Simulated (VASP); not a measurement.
# SrMg (Pm-3m) in VASP: a series of runs

Runs on SrMg. Level: LDA. Tasks: relaxation of cell and atoms.

All numbers are computed with VASP 6.6.1; they aren't measurements. Logs are shortened: lines on timing, memory, paths and dates and some standing lists are left out, and cuts for length are marked.

## 1. The cell of the first run

It takes space group Pm-3m (No. 221, cubic). Conventional cell: a = 3.900 Å, b = 3.900 Å, c = 3.900 Å, α = 90.00°, β = 90.00°, γ = 90.00°. Sr (site symmetry m-3m) has 8 Mg at 3.38 Å and 6 Sr at 3.90 Å within 4.4 Å. Within 4.4 Å of Mg (site symmetry m-3m) lie 8 Sr at 3.38 Å and 6 Mg at 3.90 Å.

## 2. Relaxation of cell and atoms, LDA

Input file INCAR:

```
ALGO     = Normal         # electronic algorithm
EDIFF    = 1E-7           # SCF threshold, eV
EDIFFG   = -0.002         # ionic threshold
ENCUT    = 600            # plane-wave cutoff, eV
GGA      = CA             # functional
GGA_COMPAT= False        
IBRION   = 2              # ionic algorithm
ISIF     = 3              # what is computed and relaxed
ISMEAR   = -1             # smearing method
LASPH    = True           # aspherical terms in the spheres
LCHARG   = False          # write CHGCAR
LREAL    = False          # projectors in reciprocal space
LWAVE    = False          # write WAVECAR
NELM     = 120            # most SCF steps
NELMIN   = 4            
NSW      = 100            # ionic steps
PREC     = Accurate       # precision mode
SIGMA    = 0.1            # smearing width, eV
```

Input file KPOINTS:

```
k-points
0
Gamma
  10 10 10
```

Input file POSCAR:

```
SrMg
1.0
    3.9000000000      0.0000000000      0.0000000000
    0.0000000000      3.9000000000      0.0000000000
    0.0000000000      0.0000000000      3.9000000000
Sr Mg
1 1
Direct
    0.5000000000      0.5000000000      0.5000000000
    0.0000000000      0.0000000000      0.0000000000
```

Potentials or basis: VASP PAW LDA potentials, release 64 (Sr_sv, Mg_sv).

On the command line:

```sh
$ cat potpaw_LDA.64/Sr_sv/POTCAR potpaw_LDA.64/Mg_sv/POTCAR > POTCAR
$ mpirun -np 1 vasp_std > vasp.out
```

OUTCAR:

```text
EDIFF = 1E-7
   EDIFFG = -0.002
   ENCUT = 600
   GGA = CA
   IBRION = 2
   ISIF = 3
   ISMEAR = -1
   LASPH = True
   LREAL = False
   NELM = 120
   NELMIN = 4
   NSW = 100
   PREC = Accurate

 ion  position               nearest neighbor table
   1  0.500  0.500  0.500-   2 3.38   2 3.38   2 3.38   2 3.38   2 3.38   2 3.38   2 3.38   2 3.38

   2  0.000  0.000  0.000-   1 3.38   1 3.38   1 3.38   1 3.38   1 3.38   1 3.38   1 3.38   1 3.38

  LATTYP: Found a simple cubic cell.
 ALAT       =     3.9000000000

  Lattice vectors:

 A1 = (   3.9000000000,   0.0000000000,   0.0000000000)
 A2 = (   0.0000000000,   3.9000000000,   0.0000000000)
 A3 = (   0.0000000000,   0.0000000000,   3.9000000000)

Analysis of symmetry for initial positions (statically):
=====================================================================
 Subroutine PRICEL returns:
 Original cell was already a primitive cell.

 Routine SETGRP: Setting up the symmetry group for a
 simple cubic supercell.

 Subroutine GETGRP returns: Found 48 space group operations
 (whereof 48 operations were pure point group operations)
 out of a pool of 48 trial point group operations.

The static configuration has the point symmetry O_h .

Analysis of symmetry for dynamics (positions and initial velocities):
=====================================================================
 Subroutine PRICEL returns:
 Original cell was already a primitive cell.

 Routine SETGRP: Setting up the symmetry group for a
 simple cubic supercell.

 Subroutine GETGRP returns: Found 48 space group operations
 (whereof 48 operations were pure point group operations)
 out of a pool of 48 trial point group operations.

The dynamic configuration has the point symmetry O_h .

 Subroutine INISYM returns: Found 48 space group operations
 (whereof 48 operations are pure point group operations),
 and found     1 'primitive' translations

----------------------------------------------------------------------------------------

                                     Primitive cell

  volume of cell :      59.3190

  direct lattice vectors                    reciprocal lattice vectors
     3.900000000  0.000000000  0.000000000     0.256410256  0.000000000  0.000000000
     0.000000000  3.900000000  0.000000000     0.000000000  0.256410256  0.000000000
     0.000000000  0.000000000  3.900000000     0.000000000  0.000000000  0.256410256

  length of vectors
     3.900000000  3.900000000  3.900000000     0.256410256  0.256410256  0.256410256

  position of ions in fractional coordinates (direct lattice)
     0.500000000  0.500000000  0.500000000
     0.000000000  0.000000000  0.000000000

  ion indices of the primitive-cell ions
   primitive index   ion index
                 1           1
                 2           2

----------------------------------------------------------------------------------------

 KPOINTS: k-points

Automatic generation of k-mesh.
 Grid dimensions read from file:
 generate k-points for:   10   10   10

 Generating k-lattice:

  Cartesian coordinates                     Fractional coordinates (reciprocal lattice)
     0.025641026  0.000000000  0.000000000     0.100000000  0.000000000  0.000000000
     0.000000000  0.025641026  0.000000000     0.000000000  0.100000000  0.000000000
     0.000000000  0.000000000  0.025641026     0.000000000  0.000000000  0.100000000

  Length of vectors
     0.025641026  0.025641026  0.025641026

  Shift w.r.t. Gamma in fractional coordinates (k-lattice)
     0.000000000  0.000000000  0.000000000

 Subroutine IBZKPT returns following result:
 ===========================================

 Found     56 irreducible k-points:

 Following reciprocal coordinates:
            Coordinates               Weight
  0.000000  0.000000  0.000000      1.000000
  0.100000  0.000000  0.000000      6.000000
  0.200000  0.000000  0.000000      6.000000
  0.300000  0.000000  0.000000      6.000000
  0.400000  0.000000  0.000000      6.000000
  0.500000  0.000000  0.000000      3.000000
[... 16 lines left out ...]
  0.200000  0.100000  0.100000     24.000000
  0.300000  0.100000  0.100000     24.000000
 [... further k-points ...]
   k-points           NKPTS =     56   k-points in BZ     NKDIM =     56   number of bands    NBANDS=     14
   number of dos      NEDOS =    301   number of ions     NIONS =      2
   total plane-waves  NPLWV =  32768
   dimension x,y,z NGX =    32 NGY =   32 NGZ =   32
   dimension x,y,z NGXF=    64 NGYF=   64 NGZF=   64
   ions per type =               1   1
   NGX,Y,Z   is equivalent  to a cutoff of  13.64, 13.64, 13.64 a.u.
   NGXF,Y,Z  is equivalent  to a cutoff of  27.28, 27.28, 27.28 a.u.
 SYSTEM =  unknown system
   PREC   = accura    normal or accurate (medium, high low for compatibility)
   ISTART =      0    job   : 0-new  1-cont  2-samecut
   ICHARG =      2    charge: 1-file 2-atom 10-const
   ISPIN  =      1    spin polarized calculation?
   LNONCOLLINEAR =      F non collinear calculations
   LSORBIT =      F    spin-orbit coupling
   LASPH  =      T    aspherical Exc in radial PAW
   ENCUT  =  600.0 eV  44.10 Ry    6.64 a.u.   7.79  7.79  7.79*2*pi/ulx,y,z
   NELM   =    120;   NELMIN=  4; NELMDL= -5     # of ELM steps
   EDIFF  = 0.1E-06   stopping-criterion for ELM
   LREAL  =      F    real-space projection
   EDIFFG = -.2E-02   stopping-criterion for IOM
   NSW    =    100    number of steps for IOM
   IBRION =      2    ionic relax: 0-MD 1-quasi-New 2-CG
   NFREE  =      1    steps in history (QN), initial steepest desc. (CG)
   ISIF   =      3    stress and relaxation
   ISYM   =      2    0-nonsym 1-usesym 2-fastsym
   POTIM  = 0.5000    time-step for ionic-motion
   TEBEG  =    0.0;   TEEND  =   0.0 temperature during run
   PSTRESS=    0.0 pullay stress
   NELECT =      20.0000    total number of electrons
   NUPDOWN=      -1.0000    fix difference up-down
   EMIN   =  10.00;   EMAX   =-10.00  energy-range for DOS
   EFERMI =   0.00;   METHOD = LEGACY
   ISMEAR =    -1;   SIGMA  =   0.10  broadening in eV -4-tet -1-fermi 0-gaus
   EFERMI_NEDOS =   21; number of points for ismear=-14 and -15
   IALGO  =     38    algorithm
   IMIX   =      4    mixing-type and parameters
     AMIX     =   0.40;   BMIX     =  1.00
     AMIX_MAG =   1.60;   BMIX_MAG =  1.00
  volume/ion in A,a.u.               =      29.66       200.15
  Fermi-wavevector in a.u.,A,eV,Ry     =   1.139428  2.153207 17.664392  1.298296
  Thomas-Fermi vector in A             =   2.276131
   LORBIT       =      0    0 simple, 1 ext, 2 COOP (PROOUT), +10 PAW based schemes
   GGA     = CA    functional components
   LHFCALC =     F    Hartree Fock is set to
   AEXX    =    0.0000 exact exchange contribution
   IVDW    =     0    specifies the selected vdW correction
   LEPSILON=     F    determine dielectric tensor
   LRPA    =     F    only Hartree local field effects (RPA)
 conjugate gradient relaxation of ions
 non-spin polarized calculation
  energy-cutoff  :      600.00
  volume of cell :       59.32
 maximum number of plane-waves:      2000
 NGX is ok and might be reduce to    32
   NGX = 15   NGY = 15   NGZ = 15

--------------------------------------- Ionic step        1  -------------------------------------------

 number of electron      19.9999984 magnetization

 Free energy of the ion-electron system (eV)
  ---------------------------------------------------
  ext. energy  EPLUGINS =         0.00000000
  ---------------------------------------------------
  free energy    TOTEN  =        -3.78127793 eV

  energy without entropy =       -3.73547851  energy(sigma->0) =       -3.75837822

------------------------ aborting loop because EDIFF is reached ----------------------------------------

  FORCE on cell =-STRESS in cart. coord.  units (eV):
  Direction    XX          YY          ZZ          XY          YZ          ZX
  --------------------------------------------------------------------------------------
  -------------------------------------------------------------------------------------
  Total        1.2607146      1.2607146      1.2607146      0.0000000      0.0000000      0.0000000
  in kB       34.0512881     34.0512881     34.0512881      0.0000000      0.0000000      0.0000000
  external PRESSURE =      34.0512881 kB  Pullay stress =       0.0000000 kB

 VOLUME and BASIS-vectors are now :
 -----------------------------------------------------------------------------
  energy-cutoff  :      600.00
  volume of cell :       59.32
      direct lattice vectors                 reciprocal lattice vectors
     3.900000000  0.000000000  0.000000000     0.256410256  0.000000000  0.000000000
     0.000000000  3.900000000  0.000000000     0.000000000  0.256410256  0.000000000
     0.000000000  0.000000000  3.900000000     0.000000000  0.000000000  0.256410256
[... 73 lines left out ...]
 POSITION                                       TOTAL-FORCE (eV/Angst)
 -----------------------------------------------------------------------------------
      2.02946      2.02946      2.02946         0.000000      0.000000      0.000000
      0.00000      0.00000      0.00000        -0.000000     -0.000000      0.000000
 -----------------------------------------------------------------------------------
    total drift:                                0.000000      0.000000     -0.000000

  FREE ENERGIE OF THE ION-ELECTRON SYSTEM (eV)
  ---------------------------------------------------
  free  energy   TOTEN  =        -3.8541889615 eV

  energy  without entropy=       -3.8025431788  energy(sigma->0) =       -3.82836607

--------------------------------------- Ionic step        4  -------------------------------------------

 number of electron      20.0000007 magnetization

 Free energy of the ion-electron system (eV)
  ---------------------------------------------------
  ext. energy  EPLUGINS =         0.00000000
  ---------------------------------------------------
  free energy    TOTEN  =        -3.85422933 eV

  energy without entropy =       -3.80270339  energy(sigma->0) =       -3.82846636

 E-fermi :   1.9950     XC(G=0):  -8.5462

 val. band max:        1.9845377430   @ k =   0.5000   0.3000   0.3000
 cond. band min:       2.0086041469   @ k =   0.5000   0.5000   0.1000
 fundamental gap:      0.0240664040
 Fermi energy:         1.9950337612

 k-point     1 :       0.0000    0.0000    0.0000
  band No.  band energies     occupation
      1     -73.1016      2.00000
      2     -40.6038      2.00000
      3     -40.6038      2.00000
      4     -40.6038      2.00000
      5     -33.6229      2.00000
      6     -15.6786      2.00000
      7     -15.6786      2.00000
      8     -15.6786      2.00000
      9      -2.9823      2.00000
     10       2.7425      0.00113
     11       2.7425      0.00113
     12       5.9906      0.00000
     13       5.9906      0.00000
     14       5.9906      0.00000

 k-point     2 :       0.1000    0.0000    0.0000
  band No.  band energies     occupation
      1     -73.1023      2.00000
      2     -40.6038      2.00000
      3     -40.6037      2.00000
      4     -40.6037      2.00000
      5     -33.6219      2.00000
      6     -15.6987      2.00000
      7     -15.6769      2.00000
      8     -15.6769      2.00000
      9      -2.8695      2.00000
     10       2.6358      0.00329
[... 362 lines left out ...]
 k-point    24 :       0.3000    0.1000    0.1000
  band No.  band energies     occupation
      1     -73.1023      2.00000
      2     -40.6043      2.00000
      3     -40.6038      2.00000
      4     -40.6038      2.00000
      5     -33.6140      2.00000
      6     -15.8090      2.00000
      7     -15.6850      2.00000
      8     -15.6830      2.00000
      9      -1.8248      2.00000
     10       1.5175      1.98328
     11       3.1076      0.00003
     12       4.3037      0.00000
     13       4.4490      0.00000
     14       6.1031      0.00000

 [... further k-points ...]

------------------------ aborting loop because EDIFF is reached ----------------------------------------

  FORCE on cell =-STRESS in cart. coord.  units (eV):
  Direction    XX          YY          ZZ          XY          YZ          ZX
  --------------------------------------------------------------------------------------
  -------------------------------------------------------------------------------------
  Total        0.0002214      0.0002214      0.0002214      0.0000000      0.0000000      0.0000000
  in kB        0.0053199      0.0053199      0.0053199      0.0000000      0.0000000      0.0000000
  external PRESSURE =       0.0053199 kB  Pullay stress =       0.0000000 kB

 VOLUME and BASIS-vectors are now :
 -----------------------------------------------------------------------------
  energy-cutoff  :      600.00
  volume of cell :       66.69
      direct lattice vectors                 reciprocal lattice vectors
     4.055186706 -0.000000000  0.000000000     0.246597770 -0.000000000  0.000000000
     0.000000000  4.055186706  0.000000000     0.000000000  0.246597770 -0.000000000
    -0.000000000  0.000000000  4.055186706    -0.000000000 -0.000000000  0.246597770

 POSITION                                       TOTAL-FORCE (eV/Angst)
 -----------------------------------------------------------------------------------
      2.02759      2.02759      2.02759        -0.000000      0.000000      0.000000
      0.00000      0.00000      0.00000         0.000000     -0.000000      0.000000
 -----------------------------------------------------------------------------------
    total drift:                                0.000000      0.000000     -0.000000

  FREE ENERGIE OF THE ION-ELECTRON SYSTEM (eV)
  ---------------------------------------------------
  free  energy   TOTEN  =        -3.8542293344 eV

  energy  without entropy=       -3.8027033950  energy(sigma->0) =       -3.82846636

 reached required accuracy - stopping structural energy minimisation
```

It took 73 s on 1 thread of Intel Xeon Platinum 8488C (Sapphire Rapids), shared host; peak memory 0.21 GiB.

What came out:

| Property | Result |
| --- | --- |
| Free energy | -3.8542 eV |
| Relaxed volume | 33.34 Å³/atom |
| Relaxed cell | a = 4.055 Å, b = 4.055 Å, c = 4.055 Å, α = 90.00°, β = 90.00°, γ = 90.00° |
| Space group after relaxing (to 0.1 Å) | Pm-3m (No. 221) |
| Energy gained by relaxing | 36.5 meV/atom |
| Ionic steps | 4 |
| Pressure after relaxing | 0.0 GPa |
| Band gap on the k mesh | zero (bands 10 and 11 overlap by 1.39 eV) |

The path:
| step | energy change (eV) | largest force (eV/Å) | pressure (GPa) | volume (Å³) |
| --- | --- | --- | --- | --- |
| 1 | 0.0000 | 0.0000 | 3.41 | 59.32 |
| 2 | -0.0691 | 0.0000 | 0.71 | 64.90 |
| 3 | -0.0729 | 0.0000 | -0.07 | 66.87 |
| 4 | -0.0730 | 0.0000 | 0.00 | 66.69 |

Final structure:
```
CELL_PARAMETERS angstrom
4.05519 0.00000 0.00000
0.00000 4.05519 0.00000
0.00000 0.00000 4.05519
ATOMIC_POSITIONS crystal
Sr 0.50000 0.50000 0.50000
Mg 0.00000 0.00000 0.00000
```

Caveat: the cutoff is under 1.25 times the usual one of these potentials, so pressure, stress and relaxed cells hold a basis-set (Pulay) error.

## 3. Relaxation of cell and atoms, LDA

INCAR, as its differences from that of step 2:

```diff
@@ -3,3 +3,3 @@
 EDIFFG   = -0.002         # ionic threshold
-ENCUT    = 600            # plane-wave cutoff, eV
+ENCUT    = 750            # plane-wave cutoff, eV
 GGA      = CA             # functional
```

KPOINTS is that of step 2.

POSCAR is that of step 2.

Potentials or basis: VASP PAW LDA potentials, release 64 (Sr_sv, Mg_sv).

On the command line:

```sh
$ cat potpaw_LDA.64/Sr_sv/POTCAR potpaw_LDA.64/Mg_sv/POTCAR > POTCAR
$ mpirun -np 1 vasp_std > vasp.out
```

It took 2.3 min on 1 thread of Intel Xeon 6975P-C (Granite Rapids), shared host; peak memory 0.25 GiB.

It converged, with:

```
Free energy                           : -3.8389 eV
Relaxed volume                        : 33.18 Å³/atom
Relaxed cell                          : a = 4.048 Å, b = 4.048 Å, c = 4.048 Å, α = 90.00°, β = 90.00°, γ = 90.00°
Space group after relaxing (to 0.1 Å) : Pm-3m (No. 221)
Energy gained by relaxing             : 33.0 meV/atom
Ionic steps                           : 19
Pressure after relaxing               : 0.0 GPa
Band gap on the k mesh                : zero (bands 10 and 11 overlap by 1.39 eV)
```

Step by step:
```csv
step,energy change (eV),largest force (eV/Å),pressure (GPa),volume (Å³)
1,0.0000,0.0000,3.29,59.32
2,-0.0628,0.0000,0.62,64.70
3,-0.0659,0.0000,-0.04,66.46
4,-0.0659,0.0000,0.01,66.31
5,-0.0659,0.0000,0.01,66.31
6,-0.0659,0.0000,0.01,66.31
7,-0.0659,0.0000,0.01,66.31
8,-0.0659,0.0000,0.01,66.31
9,-0.0659,0.0000,0.01,66.31
10,-0.0659,0.0000,0.01,66.31
11,-0.0659,0.0000,0.01,66.31
12,-0.0659,0.0000,0.01,66.31
13,-0.0659,0.0000,0.01,66.31
14,-0.0659,0.0000,0.01,66.31
15,-0.0659,0.0000,0.01,66.32
16,-0.0659,0.0000,0.01,66.32
17,-0.0659,0.0000,0.01,66.32
18,-0.0659,0.0000,0.01,66.33
19,-0.0659,0.0000,0.00,66.35
```

Final structure:
```
Sr Mg
1.0
     4.04843    0.00000    0.00000
     0.00000    4.04843    0.00000
     0.00000    0.00000    4.04843
Sr Mg
1 1
Cartesian
  2.0242 2.0242 2.0242
  4.0484 0.0000 0.0000
```

Levels at points of the mesh, in eV from the Fermi level:
```tsv
k point	band 8	band 9	band 10	band 11	band 12	band 13
(0.00, 0.00, 0.00)	-17.66	-4.99	0.74	0.74	4.02	4.02
(0.50, 0.00, 0.00)	-17.65	-2.64	-2.34	1.64	2.25	2.25
(0.50, 0.50, 0.00)	-17.63	-2.26	0.10	0.10	0.32	3.12
(0.50, 0.50, 0.50)	-17.81	-0.65	-0.65	-0.65	0.78	3.46
```

The «fundamental gap» in VASP's log is the distance between the sampled levels on either side of the Fermi energy, which even a metal has on a finite mesh.

Checking the settings:

There is a fault in the input of one of the VASP runs behind these results (SrMg, LDA, 10×10×10 mesh, Sr_sv Mg_sv). ENCUT = 600 eV leaves little margin over the default cutoff (ENMAX) of the Mg_sv potential. An incomplete basis shows most in the stress, where it acts as a false pressure (Pulay stress), and so also in a relaxed cell. The usual choice for stresses is about 1.3 times the largest ENMAX.

The run was repeated with this line in the INCAR, all else as before:

```
ENCUT = 650
```

|  | first run | second run |
| --- | --- | --- |
| relaxed volume per atom (Å³) | 33.34 | 33.40 |
| relaxed length of the first cell vector (Å) | 4.055 | 4.057 |

Here the values hardly move, which could only be known by checking.

Both runs used VASP 6.6.1, the later one in a build with local bug fixes that don't change this comparison. The second took 78 s on one core of an Intel Xeon 6975P-C, on a shared host.
